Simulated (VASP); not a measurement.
# Nd in VASP: single point with PBE

Aim: the single point of Nd with PBE.

All numbers are computed with VASP 6.6.1; they aren't measurements. Logs are shortened: lines on timing, memory, paths and dates and some standing lists are left out, and cuts for length are marked.

### 1 The cell of the first run

The cell holds a cluster in a box, 1 atom: a = 7.600 Å, b = 8.056 Å, c = 7.220 Å, α = 90.00°, β = 90.00°, γ = 90.00°.

### 2 Single point, PBE

INCAR

```
PREC = Accurate
ENCUT = 520
EDIFF = 1E-6
ISMEAR = -1
SIGMA = 0.1
LREAL = F
LASPH = T
NELM = 200
ALGO = Normal
ISIF = 2
LWAVE = F
LCHARG = F
GGA = PE
NBANDS = 13
GGA_COMPAT = F
LMAXMIX = 6
```

KPOINTS

```
regular mesh
0
Gamma
  1 1 1
```

POSCAR

```
Nd
1.0
    7.6000000000      0.0000000000      0.0000000000
    0.0000000000      8.0560000000      0.0000000000
    0.0000000000      0.0000000000      7.2200000000
Nd
1
Direct
    0.5100000000      0.5200000000      0.4900000000
```

Potentials or basis: VASP PAW PBE potentials, release 64 (Nd).

The run is started by

```bash
cat potpaw_PBE.64/Nd/POTCAR > POTCAR
mpirun -np 1 vasp_gam > vasp.out
```

OUTCAR:

```text
PREC = Accurate
   ENCUT = 520
   EDIFF = 1E-6
   ISMEAR = -1
   LREAL = F
   LASPH = T
   NELM = 200
   ISIF = 2
   GGA = PE

 ion  position               nearest neighbor table
   1  0.510  0.520  0.490-

  LATTYP: Found a simple orthorhombic cell.
 ALAT       =     7.2200000000
 B/A-ratio  =     1.0526315789
 C/A-ratio  =     1.1157894737

  Lattice vectors:

 A1 = (   0.0000000000,   0.0000000000,   7.2200000000)
 A2 = (   7.6000000000,   0.0000000000,   0.0000000000)
 A3 = (   0.0000000000,   8.0560000000,   0.0000000000)

Analysis of symmetry for initial positions (statically):
=====================================================================
 Subroutine PRICEL returns:
 Original cell was already a primitive cell.

 Routine SETGRP: Setting up the symmetry group for a
 simple orthorhombic supercell.

 Subroutine GETGRP returns: Found  8 space group operations
 (whereof  1 operations were pure point group operations)
 out of a pool of  8 trial point group operations.

The static configuration has the point symmetry C_1 .
 The point group associated with its full space group is D_2h.

Analysis of symmetry for dynamics (positions and initial velocities):
=====================================================================
 Subroutine PRICEL returns:
 Original cell was already a primitive cell.

 Routine SETGRP: Setting up the symmetry group for a
 simple orthorhombic supercell.

 Subroutine GETGRP returns: Found  8 space group operations
 (whereof  1 operations were pure point group operations)
 out of a pool of  8 trial point group operations.

The dynamic configuration has the point symmetry C_1 .
 The point group associated with its full space group is D_2h.

 Subroutine INISYM returns: Found  8 space group operations
 (whereof  1 operations are pure point group operations),
 and found     1 'primitive' translations

----------------------------------------------------------------------------------------

                                     Primitive cell

  volume of cell :     442.0488

  direct lattice vectors                    reciprocal lattice vectors
     7.600000000  0.000000000  0.000000000     0.131578947  0.000000000  0.000000000
     0.000000000  8.056000000  0.000000000     0.000000000  0.124131082  0.000000000
     0.000000000  0.000000000  7.220000000     0.000000000  0.000000000  0.138504155

  length of vectors
     7.600000000  8.056000000  7.220000000     0.131578947  0.124131082  0.138504155

  position of ions in fractional coordinates (direct lattice)
     0.510000000  0.520000000  0.490000000

  ion indices of the primitive-cell ions
   primitive index   ion index
                 1           1

----------------------------------------------------------------------------------------

 KPOINTS: regular mesh

Automatic generation of k-mesh.
 Grid dimensions read from file:
 generate k-points for:    1    1    1

 Generating k-lattice:

  Cartesian coordinates                     Fractional coordinates (reciprocal lattice)
     0.131578947  0.000000000  0.000000000     1.000000000  0.000000000  0.000000000
     0.000000000  0.124131082  0.000000000     0.000000000  1.000000000  0.000000000
     0.000000000  0.000000000  0.138504155     0.000000000  0.000000000  1.000000000

  Length of vectors
     0.131578947  0.124131082  0.138504155

  Shift w.r.t. Gamma in fractional coordinates (k-lattice)
     0.000000000  0.000000000  0.000000000

 Subroutine IBZKPT returns following result:
 ===========================================

 Found      1 irreducible k-points:

 Following reciprocal coordinates:
            Coordinates               Weight
  0.000000  0.000000  0.000000      1.000000
   k-points           NKPTS =      1   k-points in BZ     NKDIM =      1   number of bands    NBANDS=     13
   number of dos      NEDOS =    301   number of ions     NIONS =      1
   total plane-waves  NPLWV = 194400
   dimension x,y,z NGX =    60 NGY =   60 NGZ =   54
   dimension x,y,z NGXF=   120 NGYF=  120 NGZF=  108
   ions per type =               1
   NGX,Y,Z   is equivalent  to a cutoff of  13.12, 12.38, 12.43 a.u.
   NGXF,Y,Z  is equivalent  to a cutoff of  26.25, 24.76, 24.87 a.u.
 SYSTEM =  unknown system
   PREC   = accura    normal or accurate (medium, high low for compatibility)
   ISTART =      0    job   : 0-new  1-cont  2-samecut
   ICHARG =      2    charge: 1-file 2-atom 10-const
   ISPIN  =      1    spin polarized calculation?
   LNONCOLLINEAR =      F non collinear calculations
   LSORBIT =      F    spin-orbit coupling
   LASPH  =      T    aspherical Exc in radial PAW
   ENCUT  =  520.0 eV  38.22 Ry    6.18 a.u.  14.13 14.98 13.42*2*pi/ulx,y,z
   NELM   =    200;   NELMIN=  2; NELMDL= -5     # of ELM steps
   EDIFF  = 0.1E-05   stopping-criterion for ELM
   LREAL  =      F    real-space projection
   EDIFFG = 0.1E-04   stopping-criterion for IOM
   NSW    =      0    number of steps for IOM
   IBRION =     -1    ionic relax: 0-MD 1-quasi-New 2-CG
   NFREE  =      0    steps in history (QN), initial steepest desc. (CG)
   ISIF   =      2    stress and relaxation
   ISYM   =      2    0-nonsym 1-usesym 2-fastsym
   POTIM  = 0.5000    time-step for ionic-motion
   TEBEG  =    0.0;   TEEND  =   0.0 temperature during run
   PSTRESS=    0.0 pullay stress
   NELECT =      14.0000    total number of electrons
   NUPDOWN=      -1.0000    fix difference up-down
   EMIN   =  10.00;   EMAX   =-10.00  energy-range for DOS
   EFERMI =   0.00;   METHOD = LEGACY
   ISMEAR =    -1;   SIGMA  =   0.10  broadening in eV -4-tet -1-fermi 0-gaus
   EFERMI_NEDOS =   21; number of points for ismear=-14 and -15
   IALGO  =     38    algorithm
   IMIX   =      4    mixing-type and parameters
     AMIX     =   0.40;   BMIX     =  1.00
     AMIX_MAG =   1.60;   BMIX_MAG =  1.00
  volume/ion in A,a.u.               =     442.05      2983.09
  Fermi-wavevector in a.u.,A,eV,Ry     =   0.517957  0.978798  3.650170  0.268280
  Thomas-Fermi vector in A             =   1.534620
   LORBIT       =      0    0 simple, 1 ext, 2 COOP (PROOUT), +10 PAW based schemes
   GGA     = PE    functional components
   LHFCALC =     F    Hartree Fock is set to
   AEXX    =    0.0000 exact exchange contribution
   IVDW    =     0    specifies the selected vdW correction
   LEPSILON=     F    determine dielectric tensor
   LRPA    =     F    only Hartree local field effects (RPA)
 non-spin polarized calculation
  energy-cutoff  :      520.00
  volume of cell :      442.05
 maximum number of plane-waves:      5954
 NGX is ok and might be reduce to    60
   NGX = 29   NGY = 29   NGZ = 27

 number of electron      14.0000000 magnetization

 Free energy of the ion-electron system (eV)
  ---------------------------------------------------
  ext. energy  EPLUGINS =         0.00000000
  ---------------------------------------------------
  free energy    TOTEN  =        -1.84303021 eV

  energy without entropy =       -0.97089296  energy(sigma->0) =       -1.40696158

 E-fermi :  -1.8907     XC(G=0):  -2.8093

 val. band max:       -3.1124164189   @ k =   0.0000   0.0000   0.0000
 cond. band min:      -1.8041548935   @ k =   0.0000   0.0000   0.0000
 fundamental gap:      1.3082615254
 Fermi energy:        -1.8907090559

 k-point     1 :       0.0000    0.0000    0.0000
  band No.  band energies     occupation
      1     -40.4352      2.00000
      2     -22.0097      2.00000
      3     -21.9842      2.00000
      4     -21.9566      2.00000
      5      -3.1124      1.99999
      6      -1.8042      0.59237
      7      -1.8024      0.58495
      8      -1.7984      0.56882
      9      -1.7967      0.56193
     10      -1.7911      0.53936
     11      -1.7863      0.52057
     12      -1.7822      0.50516
     13      -1.6215      0.12685

------------------------ aborting loop because EDIFF is reached ----------------------------------------

  FORCE on cell =-STRESS in cart. coord.  units (eV):
  Direction    XX          YY          ZZ          XY          YZ          ZX
  --------------------------------------------------------------------------------------
  -------------------------------------------------------------------------------------
  Total       -1.2772744     -0.8924826     -1.6588807      0.0000000      0.0000000      0.0000000
  in kB       -4.6293983     -3.2347453     -6.0125056      0.0000000      0.0000000      0.0000000
  external PRESSURE =      -4.6255497 kB  Pullay stress =       0.0000000 kB

 VOLUME and BASIS-vectors are now :
 -----------------------------------------------------------------------------
  energy-cutoff  :      520.00
  volume of cell :      442.05
      direct lattice vectors                 reciprocal lattice vectors
     7.600000000  0.000000000  0.000000000     0.131578947  0.000000000  0.000000000
     0.000000000  8.056000000  0.000000000     0.000000000  0.124131082  0.000000000
     0.000000000  0.000000000  7.220000000     0.000000000  0.000000000  0.138504155

 POSITION                                       TOTAL-FORCE (eV/Angst)
 -----------------------------------------------------------------------------------
      3.87600      4.18912      3.53780         0.000000      0.000000      0.000000
 -----------------------------------------------------------------------------------
    total drift:                                0.000002     -0.000000     -0.000002

  FREE ENERGIE OF THE ION-ELECTRON SYSTEM (eV)
  ---------------------------------------------------
  free  energy   TOTEN  =        -1.8430302117 eV

  energy  without entropy=       -0.9708929565  energy(sigma->0) =       -1.40696158
```

Run time: 2.2 min. Hardware: 1 thread of Intel Xeon 6975P-C (Granite Rapids), shared host; peak memory 0.43 GiB.

Results:

| Item | Value |
| --- | --- |
| Free energy | -1.8430 eV |
| Gap between the frontier levels | 0.00 eV |

Caveat: spin-orbit coupling is left out, which moves the levels of the heavy elements.

Follow-up:

There is a warning in the output of the VASP run above:

```
Your highest band is occupied at some k-points! Unless you are
performing a calculation for an insulator or semiconductor, without
unoccupied bands, you have included TOO FEW BANDS!! Please increase
the parameter NBANDS in file INCAR to ensure that the highest band
is unoccupied at all k-points. It is always recommended to include
a few unoccupied bands to accelerate the convergence of
molecular-dynamics runs (even for insulators or semiconductors),
since the presence of unoccupied bands improves wavefunction
prediction and helps to suppress 'band-crossings'.
```

With 13 bands the highest one wasn't always empty. A run without an empty band can't tell whether further states should be occupied, and if they should, its results are off.

So the calculation was run again with this line in the INCAR, all else as before:

```
NBANDS = 19
```

The warning no longer appears.

|  | first run | second run |
| --- | --- | --- |
| energy per atom, σ → 0 (eV) | -1.4070 | -1.4076 |
| pressure (GPa) | -0.46 | -0.46 |

Here the values hardly move, which could only be known by checking.

Both runs used VASP 6.6.1, the later one in a build with local bug fixes. The second took 76 s on one core of an Intel Xeon 6975P-C, on a shared host.
